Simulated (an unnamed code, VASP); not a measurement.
# Mo2C: VASP beside the unnamed code, part 2 of 2

Wanted: the spread between two codes on one cell, functional and k mesh. The cell is taken from a series of runs on this material, whose earlier steps may have relaxed, scaled, displaced or heated it; both programs get it as it stands.

VASP 6.6.1 and the unnamed code.

So far: The structure; the unnamed code: zone-centre phonons, PBEsol.

### 3. VASP: zone-centre phonons, PBEsol

Level of this step: PBEsol; plane waves and PAW (C, Mo_sv) (VASP).

The same cell, functional, mesh and smearing now go to VASP, with its own data sets.

Lines of VASP's logs that name or quote its potential files are left out.

File INCAR:

```
SYSTEM = Mo2C
PREC = Accurate
ENCUT = 600
EDIFF = 1E-08
NELM = 120
ISMEAR = 1
SIGMA = 0.2
LREAL = .FALSE.
ALGO = Normal
GGA = PS
NBANDS = 22
LASPH = .TRUE.
LORBIT = 11
LWAVE = .FALSE.
LCHARG = .FALSE.
ISIF = 2
LDIPOL = .TRUE.
IDIPOL = 3
DIPOL = 0.5 0.5 0.35
LVHAR = .TRUE.
IBRION = 8
GGA_COMPAT = .FALSE.
NELMDL = -8
KPAR = 2
```

File POSCAR:

```
Mo2C
1.0
    3.0190969056      0.0000000000      0.0000000000
   -1.5095484528      2.6146146167      0.0000000000
    0.0000000000      0.0000000000     28.6000000000
C Mo
1 2
Direct
    0.0000000000      0.0000000000      0.3496503497
    0.3333333333      0.6666666667      0.3888692862
    0.6666666667      0.3333333333      0.3104314132
```

File KPOINTS:

```
Automatic mesh
0
Gamma
18 18 1
0 0 0
```

PAW data sets: C and Mo_sv (PBE family, release 64).

Started as:

```bash
mpirun -np 2 vasp_std
```

Numbers of over 12 decimals in the logs are rounded to 6 here.

What it wrote:

```text
[banner, memory and clock lines left out]
running    2 mpi-ranks, on    1 nodes
 distrk:  each k-point on    1 cores,    2 groups
 distr:  one band on    1 cores,    1 groups

 POSCAR found type information on POSCAR C Mo
 POSCAR found :  2 types and       3 ions
|                                                                             |
|               ----> ADVICE to this user running VASP <----                  |
|                                                                             |
|     You enforced a specific xc type in the INCAR file but a different       |
|     [... a line on the potential file left out ...]
|     I HOPE YOU KNOW WHAT YOU ARE DOING!                                     |
|                                                                             |

 LDA part: xc-table for (Slater+PW92), standard interpolation
 POSCAR, INCAR and KPOINTS ok, starting setup
 FFT: planning ... GRIDC
 FFT: planning ... GRID_SOFT
 FFT: planning ... GRID
 WAVECAR not read
 entering main loop
       N       E                     dE             d eps       ncg     rms          rms(c)
DAV:   1     0.283847633830E+03    0.28385E+03   -0.19033E+04  2188   0.130E+03
DAV:   2    -0.195727296431E+02   -0.30342E+03   -0.29361E+03  2176   0.334E+02
DAV:   3    -0.354037785215E+02   -0.15831E+02   -0.15015E+02  2042   0.686E+01
DAV:   4    -0.359572460691E+02   -0.55347E+00   -0.54396E+00  2080   0.116E+01
DAV:   5    -0.359749554958E+02   -0.17709E-01   -0.17690E-01  2030   0.184E+00
DAV:   6    -0.359759049634E+02   -0.94947E-03   -0.94935E-03  2248   0.344E-01
DAV:   7    -0.359759170878E+02   -0.12124E-04   -0.12124E-04  2046   0.361E-02
DAV:   8    -0.359759172377E+02   -0.14988E-06   -0.15020E-06  2254   0.438E-03    0.370E+01
DAV:   9    -0.308473542336E+02    0.51286E+01   -0.27907E+01  1808   0.339E+01    0.686E+00
DAV:  10    -0.306792863556E+02    0.16807E+00   -0.11405E+00  1898   0.800E+00    0.458E+00
DAV:  11    -0.306350478327E+02    0.44239E-01   -0.18981E-01  1988   0.238E+00    0.482E-01
DAV:  12    -0.306307634491E+02    0.42844E-02   -0.19497E-02  1968   0.723E-01    0.210E-01
DAV:  13    -0.306305724302E+02    0.19102E-03   -0.19916E-03  2050   0.343E-01    0.905E-02
DAV:  14    -0.306308656559E+02   -0.29323E-03   -0.18812E-04  2132   0.643E-02    0.452E-02
[...]
DAV:  21    -0.306322731191E+02   -0.58248E-05   -0.87761E-08  1870   0.110E-03    0.640E-04
DAV:  22    -0.306322917558E+02   -0.18637E-04   -0.90287E-07  1638   0.164E-03    0.467E-04
DAV:  23    -0.306322977506E+02   -0.59948E-05   -0.21535E-07  1642   0.100E-03    0.343E-04
DAV:  24    -0.306323001583E+02   -0.24077E-05   -0.77404E-08  1606   0.633E-04    0.600E-05
DAV:  25    -0.306323006499E+02   -0.49165E-06   -0.93736E-09  1418   0.215E-04    0.267E-05
DAV:  26    -0.306323008078E+02   -0.15789E-06   -0.28248E-09  1302   0.120E-04    0.106E-05
DAV:  27    -0.306323008409E+02   -0.33115E-07   -0.51846E-10  1262   0.744E-05    0.103E-05
DAV:  28    -0.306323008420E+02   -0.10491E-08    0.32204E-10  1222   0.455E-05
   1 F= -.30632301E+02 E0= -.30630482E+02  d E =-.545559E-02
 Linear response reoptimize wavefunctions to high precision
DAV:   1    -0.306323008416E+02    0.39881E-09    0.43340E-10  1288   0.214E-05
DAV:   2    -0.306323008416E+02   -0.54570E-10    0.47164E-10  1186   0.934E-06
 Linear response DOF=           4
 Linear response progress:
  Degree of freedom:   1/  4
       N       E                     dE             d eps       ncg     rms          rms(c)
RMM:   1    -0.127160351845E+00   -0.12716E+00    0.16142E-02  8659   0.187E+00
RMM:   2    -0.116223830606E+00    0.10937E-01   -0.13086E-02  6222   0.468E-01    0.307E-01
RMM:   3    -0.116595690153E+00   -0.37186E-03   -0.17483E-03  6233   0.190E-01    0.165E-01
RMM:   4    -0.117485371443E+00   -0.88968E-03   -0.81953E-04  6363   0.137E-01    0.197E-02
RMM:   5    -0.117356361084E+00    0.12901E-03   -0.49280E-05  6571   0.383E-02    0.475E-03
RMM:   6    -0.117354020778E+00    0.23403E-05   -0.59446E-06  7506   0.954E-03    0.189E-03
RMM:   7    -0.117347426232E+00    0.65945E-05   -0.39645E-07  6560   0.251E-03    0.405E-04
RMM:   8    -0.117352668283E+00   -0.52421E-05   -0.40351E-08  7387   0.978E-04    0.163E-04
RMM:   9    -0.117353168501E+00   -0.50022E-06    0.65754E-09  7610   0.301E-04    0.223E-05
RMM:  10    -0.117353377148E+00   -0.20865E-06   -0.21087E-09  7251   0.786E-05    0.909E-06
RMM:  11    -0.117353339457E+00    0.37690E-07    0.21053E-10  7617   0.289E-05    0.525E-06
RMM:  12    -0.117353377372E+00   -0.37915E-07   -0.85208E-10  7300   0.116E-05    0.848E-07
RMM:  13    -0.117353368758E+00    0.86140E-08    0.62142E-11  6680   0.424E-06    0.286E-07
 first order change of Fermi-energy   0.17863E-02
 force on displaced ion       1 direction 1 : -17.050   0.000   0.000
 Linear response progress:
  Degree of freedom:   2/  4
       N       E                     dE             d eps       ncg     rms          rms(c)
RMM:   1    -0.158194854094E+00   -0.15819E+00   -0.59886E-02  4468   0.212E+00
RMM:   2    -0.146594250251E+00    0.11601E-01   -0.14672E-02  2541   0.625E-01    0.782E-01
RMM:   3    -0.211318130149E+00   -0.64724E-01   -0.76784E-02  3109   0.103E+00    0.145E+00
RMM:   4    -0.139336570993E+00    0.71982E-01   -0.61215E-02  3014   0.104E+00    0.545E-01
[...]
RMM:   6    -0.137668464047E+00    0.24632E-02   -0.14922E-03  2469   0.184E-01    0.102E-02
RMM:   7    -0.137672401058E+00   -0.39370E-05   -0.11439E-04  2874   0.424E-02    0.921E-03
RMM:   8    -0.137662293444E+00    0.10108E-04   -0.46048E-06  2621   0.899E-03    0.425E-03
[... 13 lines left out ...]
RMM:  22    -0.137683114849E+00   -0.37633E-07   -0.30275E-09  2331   0.346E-06    0.727E-07
RMM:  23    -0.137683138506E+00   -0.23656E-07    0.14201E-09  2421   0.343E-06    0.260E-07
RMM:  24    -0.137683138232E+00    0.27379E-09   -0.57422E-10  1382   0.153E-06    0.818E-08
 first order change of Fermi-energy  -0.27289E-01
 force on displaced ion       1 direction 3 :   0.000  -0.000   0.680
 Linear response progress:
  Degree of freedom:   3/  4
       N       E                     dE             d eps       ncg     rms          rms(c)
RMM:   1    -0.761881485067E+00   -0.76188E+00    0.37522E+00  7393   0.208E+01
RMM:   2    -0.554538063123E+00    0.20734E+00   -0.30739E-01 10445   0.397E+00    0.220E-01
RMM:   3    -0.553505071278E+00    0.10330E-02   -0.11361E-02 14537   0.616E-01    0.129E-01
[... 3 lines left out ...]
RMM:   7    -0.552161464360E+00   -0.39484E-04   -0.25461E-04 14719   0.183E-02    0.298E-03
RMM:   8    -0.552251208238E+00   -0.89744E-04   -0.19574E-04 13972   0.121E-02    0.127E-03
RMM:   9    -0.552251203403E+00    0.48356E-08   -0.10484E-04 15696   0.530E-03    0.327E-04
RMM:  10    -0.552249302032E+00    0.19014E-05   -0.67818E-05 15853   0.281E-03    0.118E-04
RMM:  11    -0.552248538147E+00    0.76389E-06   -0.44799E-05 16333   0.166E-03    0.107E-04
RMM:  12    -0.552249640333E+00   -0.11022E-05   -0.28162E-05 15445   0.108E-03    0.602E-05
RMM:  13    -0.552251038938E+00   -0.13986E-05   -0.17485E-05 15668   0.713E-04    0.327E-05
RMM:  14    -0.552252026055E+00   -0.98712E-06   -0.10954E-05 15712   0.469E-04    0.932E-06
[...]
RMM:  22    -0.552252538007E+00   -0.56497E-07   -0.35567E-07 15055   0.219E-05    0.772E-06
RMM:  23    -0.552252547544E+00   -0.95367E-08   -0.22512E-07 15177   0.145E-05    0.765E-06
RMM:  24    -0.552252541778E+00    0.57660E-08   -0.15499E-07 10711   0.104E-05    0.836E-06
RMM:  25    -0.552252571321E+00   -0.29543E-07   -0.10762E-07 15489   0.934E-06    0.687E-06
RMM:  26    -0.552252613280E+00   -0.41959E-07   -0.66862E-08 17201   0.894E-06    0.462E-06
RMM:  27    -0.552252650032E+00   -0.36752E-07   -0.38100E-08 16958   0.749E-06    0.265E-06
RMM:  28    -0.552252666367E+00   -0.16335E-07   -0.20559E-08 15457   0.559E-06    0.173E-06
RMM:  29    -0.552252673622E+00   -0.72550E-08   -0.12540E-08 12818   0.459E-06    0.127E-06
 first order change of Fermi-energy   0.36859E-03
 force on displaced ion       2 direction 1 :  -9.185   0.002   0.001
 Linear response progress:
  Degree of freedom:   4/  4
       N       E                     dE             d eps       ncg     rms          rms(c)
RMM:   1    -0.104481291591E+01   -0.10448E+01    0.37795E+00  2002   0.205E+01
RMM:   2    -0.875211066762E+00    0.16960E+00   -0.31520E-01  2446   0.404E+00    0.155E+00
RMM:   3    -0.189719978556E+01   -0.10220E+01   -0.10591E+00  3068   0.424E+00    0.616E+00
RMM:   4    -0.753229841590E+00    0.11440E+01   -0.48586E-01  3284   0.302E+00    0.722E-01
RMM:   5    -0.744576037214E+00    0.86538E-02   -0.62823E-02  3615   0.920E-01    0.174E-01
RMM:   6    -0.745042479740E+00   -0.46644E-03   -0.88234E-03  3476   0.394E-01    0.519E-02
RMM:   7    -0.745278736991E+00   -0.23626E-03   -0.18074E-03  3641   0.160E-01    0.234E-02
RMM:   8    -0.745296498911E+00   -0.17762E-04   -0.26843E-04  3212   0.724E-02    0.117E-02
RMM:   9    -0.745362683472E+00   -0.66185E-04   -0.86495E-05  3583   0.339E-02    0.708E-03
RMM:  10    -0.745427965203E+00   -0.65282E-04    0.56527E-06  3143   0.181E-02    0.514E-03
RMM:  11    -0.745498561060E+00   -0.70596E-04   -0.62989E-06  3295   0.112E-02    0.182E-03
RMM:  12    -0.745521563156E+00   -0.23002E-04    0.57795E-06  3177   0.748E-03    0.122E-03
RMM:  13    -0.745523144904E+00   -0.15817E-05    0.10310E-05  3153   0.433E-03    0.625E-04
RMM:  14    -0.745509525698E+00    0.13619E-04    0.55814E-06  3353   0.311E-03    0.872E-04
[...]
RMM:  20    -0.745475296490E+00   -0.10447E-05    0.35333E-07  3193   0.171E-04    0.220E-05
RMM:  21    -0.745475814524E+00   -0.51803E-06    0.31265E-07  3083   0.919E-05    0.190E-05
RMM:  22    -0.745477266775E+00   -0.14523E-05    0.10656E-07  3201   0.105E-04    0.172E-05
RMM:  23    -0.745477701630E+00   -0.43486E-06    0.47877E-08  3167   0.486E-05    0.878E-06
RMM:  24    -0.745478172737E+00   -0.47111E-06    0.55540E-09  3085   0.339E-05    0.408E-06
RMM:  25    -0.745478261343E+00   -0.88606E-07   -0.29193E-08  3148   0.240E-05    0.113E-06
RMM:  26    -0.745478293292E+00   -0.31949E-07   -0.40450E-08  3007   0.173E-05    0.977E-07
RMM:  27    -0.745478293254E+00    0.38200E-10   -0.54971E-08  2875   0.129E-05    0.683E-07
 first order change of Fermi-energy  -0.75266E+00
 force on displaced ion       2 direction 3 :   0.000   0.000 -46.254
 Linear response finished
```

Parts of OUTCAR (step 3):

```text
ion  position               nearest neighbor table
   1  0.000  0.000  0.350-   2 2.07   3 2.07   2 2.07   3 2.07   3 2.07   2 2.07
   2  0.333  0.667  0.389-   1 2.07   1 2.07   1 2.07   3 2.84   3 2.84   3 2.84
   3  0.667  0.333  0.310-   1 2.07   1 2.07   1 2.07   2 2.84   2 2.84   2 2.84

  LATTYP: Found a hexagonal cell.
 ALAT       =     3.0190969056
 C/A-ratio  =     9.4730314708

 Subroutine GETGRP returns: Found 12 space group operations
 (whereof  6 operations were pure point group operations)

The static configuration has the point symmetry C_3v.
 The point group associated with its full space group is D_3d.

 Found     37 irreducible k-points:

   k-points           NKPTS =     37   k-points in BZ     NKDIM =     37   number of bands    NBANDS=     22

   dimension x,y,z NGX =    24 NGY =   24 NGZ =  240
   dimension x,y,z NGXF=    48 NGYF=   48 NGZF=  480

   ENCUT  =  600.0 eV  44.10 Ry    6.64 a.u.   6.03  6.03 57.12*2*pi/ulx,y,z

   NELECT =      32.0000    total number of electrons

 k-points in reciprocal lattice and weights: Automatic mesh
   0.00000000  0.00000000  0.00000000       0.003
   0.05555556 -0.00000000  0.00000000       0.019
   0.11111111 -0.00000000  0.00000000       0.019
   0.16666667  0.00000000  0.00000000       0.019
   0.22222222  0.00000000  0.00000000       0.019
   0.27777778  0.00000000  0.00000000       0.019
   0.33333333  0.00000000  0.00000000       0.019
   0.38888889  0.00000000  0.00000000       0.019
   0.44444444  0.00000000  0.00000000       0.019
[...]
0.33333333  0.27777778  0.00000000       0.037
   0.33333333  0.33333333  0.00000000       0.006

 dipolmoment           0.000000      0.000000     -0.000000 electrons x Angstroem

 average (electrostatic) potential at core
       1 -57.8193       2 -83.8058       3 -83.8058

  Total       -1.1949137     -1.1949137      0.0408783      0.0000000      0.0000000     -0.0000000
  in kB       -8.4800099     -8.4800099      0.2901030      0.0000000      0.0000000     -0.0000000
  external PRESSURE =      -5.5566390 kB  Pullay stress =       0.0000000 kB

  energy-cutoff  :      600.00
  volume of cell :      225.76
      direct lattice vectors                 reciprocal lattice vectors
     3.019096906  0.000000000  0.000000000     0.331224877  0.191232772  0.000000000
    -1.509548453  2.614614617  0.000000000     0.000000000  0.382465543  0.000000000
     0.000000000  0.000000000 28.600000000     0.000000000  0.000000000  0.034965035

 POSITION                                       TOTAL-FORCE (eV/Angst)
 -----------------------------------------------------------------------------------
      0.00000      0.00000     10.00000        -0.000000      0.000000     -0.000000
     -0.00000      1.74308     11.12166        -0.000000      0.000000      0.038439
      1.50955      0.87154      8.87834         0.000000     -0.000000     -0.038439
 -----------------------------------------------------------------------------------
    total drift:                                0.000000      0.000000     -0.000027

 Eigenvectors and eigenvalues of the dynamical matrix
 ----------------------------------------------------

   1 f  =   21.297196 THz   133.814231 2PiTHz  710.398001 cm-1    88.078087 meV
             X         Y         Z           dx          dy          dz
      0.000000  0.000000 10.000000     0.000000    0.000000    0.607732
     -0.000000  1.743076 11.121662    -0.000000   -0.000000   -0.561543
      1.509548  0.871538  8.878338    -0.000000   -0.000000   -0.561543

   2 f  =   19.199920 THz   120.636657 2PiTHz  640.440406 cm-1    79.404455 meV
             X         Y         Z           dx          dy          dz
      0.000000  0.000000 10.000000    -0.970111   -0.000000    0.000000
     -0.000000  1.743076 11.121662     0.171588    0.000000    0.000000
      1.509548  0.871538  8.878338     0.171588    0.000000   -0.000000

   3 f  =   19.199920 THz   120.636657 2PiTHz  640.440406 cm-1    79.404455 meV
             X         Y         Z           dx          dy          dz
      0.000000  0.000000 10.000000    -0.000000    0.970111   -0.000000
     -0.000000  1.743076 11.121662     0.000000   -0.171588    0.000000
      1.509548  0.871538  8.878338     0.000000   -0.171588    0.000000

   4 f  =    7.470612 THz    46.939240 2PiTHz  249.192797 cm-1    30.895955 meV
             X         Y         Z           dx          dy          dz
      0.000000  0.000000 10.000000     0.000000    0.000000    0.000000
     -0.000000  1.743076 11.121662    -0.000000   -0.000000    0.707107
      1.509548  0.871538  8.878338     0.000000    0.000000   -0.707107

   5 f  =    5.008917 THz    31.471952 2PiTHz  167.079477 cm-1    20.715206 meV
             X         Y         Z           dx          dy          dz
      0.000000  0.000000 10.000000    -0.000000   -0.000000    0.000000
     -0.000000  1.743076 11.121662    -0.707107    0.000003    0.000000
      1.509548  0.871538  8.878338     0.707107   -0.000003    0.000000

   6 f  =    5.008917 THz    31.471952 2PiTHz  167.079477 cm-1    20.715206 meV
             X         Y         Z           dx          dy          dz
      0.000000  0.000000 10.000000     0.000000    0.000000    0.000000
     -0.000000  1.743076 11.121662     0.000003    0.707107    0.000000
      1.509548  0.871538  8.878338    -0.000003   -0.707107   -0.000000

   7 f/i=    0.000971 THz     0.006101 2PiTHz    0.032392 cm-1     0.004016 meV
             X         Y         Z           dx          dy          dz
      0.000000  0.000000 10.000000    -0.019828    0.241851   -0.000000
     -0.000000  1.743076 11.121662    -0.056051    0.683678   -0.000000
      1.509548  0.871538  8.878338    -0.056051    0.683678    0.000000

   8 f/i=    0.000971 THz     0.006101 2PiTHz    0.032392 cm-1     0.004016 meV
             X         Y         Z           dx          dy          dz
      0.000000  0.000000 10.000000    -0.241851   -0.019828   -0.000000
     -0.000000  1.743076 11.121662    -0.683678   -0.056051   -0.000000
      1.509548  0.871538  8.878338    -0.683678   -0.056051   -0.000000

   9 f/i=   16.957366 THz   106.546273 2PiTHz  565.636848 cm-1    70.130000 meV
             X         Y         Z           dx          dy          dz
      0.000000  0.000000 10.000000     0.000000    0.000000   -0.794142
     -0.000000  1.743076 11.121662     0.000000    0.000000   -0.429731
      1.509548  0.871538  8.878338     0.000000    0.000000   -0.429731

 ELASTIC MODULI CONTR FROM IONIC RELAXATION (kBar)
 Direction    XX          YY          ZZ          XY          YZ          ZX
 --------------------------------------------------------------------------------
 XX        -275.4057   -265.4906   -306.3709     -0.0000    -22.6068     -0.0000
 YY        -265.4906   -275.4057   -306.3709     -0.0000     22.6068     -0.0000
 ZZ        -306.3709   -306.3709   -347.0651     -0.0000      0.0000     -0.0000
 XY          -0.0000     -0.0000     -0.0000     -4.9575      0.0000    -27.4790
 YZ         -22.6068     22.6068      0.0000      0.0000   -103.0890      0.0000
 ZX          -0.0000     -0.0000     -0.0000    -27.4790      0.0000   -152.3125
 --------------------------------------------------------------------------------

 vacuum level on the upper side and lower side of the slab         2.865         2.865
```

Energies printed during the response cycles are not total energies of the cell. The PAW data sets were made with PBE, which is usual practice but a small mismatch for other functionals.

### 4. Differences

Known differences besides the potentials themselves: the unnamed code cuts the interaction across the vacuum, VASP repeats the sheet with a dipole correction (LDIPOL); the cutoff is 420 eV in the unnamed code and 600 eV in VASP; the unnamed code makes its cores anew for this functional, VASP keeps those of its PBE data sets. Total energies have different zeros and are not compared.

Compared:

```tsv
quantity	unnamed code	VASP	difference
frequency 1 of the sorted lists (cm⁻¹)	0.0	-565.6	+565.6
```

That frequency is where the two lists differ most. Here are all the zone-centre modes by rising frequency (cm⁻¹; imaginary ones negative). Three are rigid translations and should lie at zero:

```tsv
program	modes
unnamed code	0.0, 0.0, 0.0, 162.6, 162.6, 248.2, 639.8, 639.8, 639.9
VASP	-565.6, 0.0, 0.0, 167.1, 167.1, 249.2, 640.4, 640.4, 710.4
```

Not compared: the zone-centre modes one by one (VASP has an acoustic mode far from zero). Where the cell holds vacuum, a pressure given here is an average over it and none of the material.

### 5. Results

| Item | Value |
| --- | --- |
| difference in frequency 1 of the sorted lists (zone-centre phonons, PBEsol) | 566 cm⁻¹ |

In words: The difference in frequency 1 of the sorted lists is 566 cm⁻¹ (zone-centre phonons, PBEsol). What causes the difference of the zone-centre phonons, PBEsol pair stays open here. How closely two codes agree says nothing of how well the functional describes the real material.

### Going back: the dipole correction in a response run

The input of VASP's phonon run in step 3 combines linear response (IBRION = 8) with the dipole correction (LDIPOL). VASP doesn't warn of that, but in this version the combination can spoil the modes that move atoms along the normal. The modes show it: a free slab can be moved in any direction at no cost, so three of them must be zero, yet only two lie within 10 cm⁻¹ of zero.

The rerun leaves the dipole correction out. Changes to INCAR:

```diff
-LDIPOL = .TRUE.
-IDIPOL = 3
-DIPOL = 0.5 0.5 0.35
-LVHAR = .TRUE.
-KPAR = 2
+KPAR = 16
```

KPAR shares the k points among the ranks. Before and after:

| run | LDIPOL |
| --- | --- |
| first run | on |
| rerun | off |
| finite displacements | on |

The modes in cm⁻¹, with imaginary ones negative and each column sorted, so that a row need not be the same vibration throughout:

| no. | first run | rerun | finite displacements | unnamed code, unchanged |
| --- | --- | --- | --- | --- |
| 1 | -565.6 | -0.2 | 0.0 | 0.0 |
| 2 | 0.0 | 0.0 | 0.0 | 0.0 |
| 3 | 0.0 | 0.0 | 0.0 | 0.0 |
| 4 | 167.1 | 167.1 | 162.6 | 162.6 |
| 5 | 167.1 | 167.1 | 162.6 | 162.6 |
| 6 | 249.2 | 249.4 | 249.3 | 248.2 |
| 7 | 640.4 | 640.4 | 640.1 | 639.8 |
| 8 | 640.4 | 640.4 | 640.1 | 639.8 |
| 9 | 710.4 | 640.6 | 640.5 | 639.9 |

Finite displacements (IBRION = 6) are an independent check, and do work with the dipole correction. Row by row, the rerun and that check differ by at most 4.5 cm⁻¹. The first run was on 2 MPI ranks of Intel Xeon Platinum 8259CL at 2.50GHz (Skylake/Cascade Lake), shared host. The new runs used another build of VASP 6.6.1, on 16 MPI ranks of AMD EPYC (Zen 4) in a virtual machine, shared host.

Row by row, the first run and the rerun differ most at no. 1 (-565.6 against -0.2 cm⁻¹) and no. 9 (710.4 against 640.6 cm⁻¹). Row by row, the rerun and the unnamed code differ by at most 4.5 cm⁻¹. These values supersede the first ones. Other numbers and conclusions above still rest on the first settings, and may be off too.

[Lines on the potential files, build, host, timing and source positions are cut from VASP's logs without a mark.]

[Logs are printed without paths, hosts, clocks, repeated set-up lines and the standing remarks that a program may print on its own settings, such as how far it seeks lower states.]

[Hosts, paths, dates, database ids (printed as entryN), source tags and the programs' standing remarks are cut or masked in the printed files.]

[VASP runs that did not converge can be left out without a line of their own.]
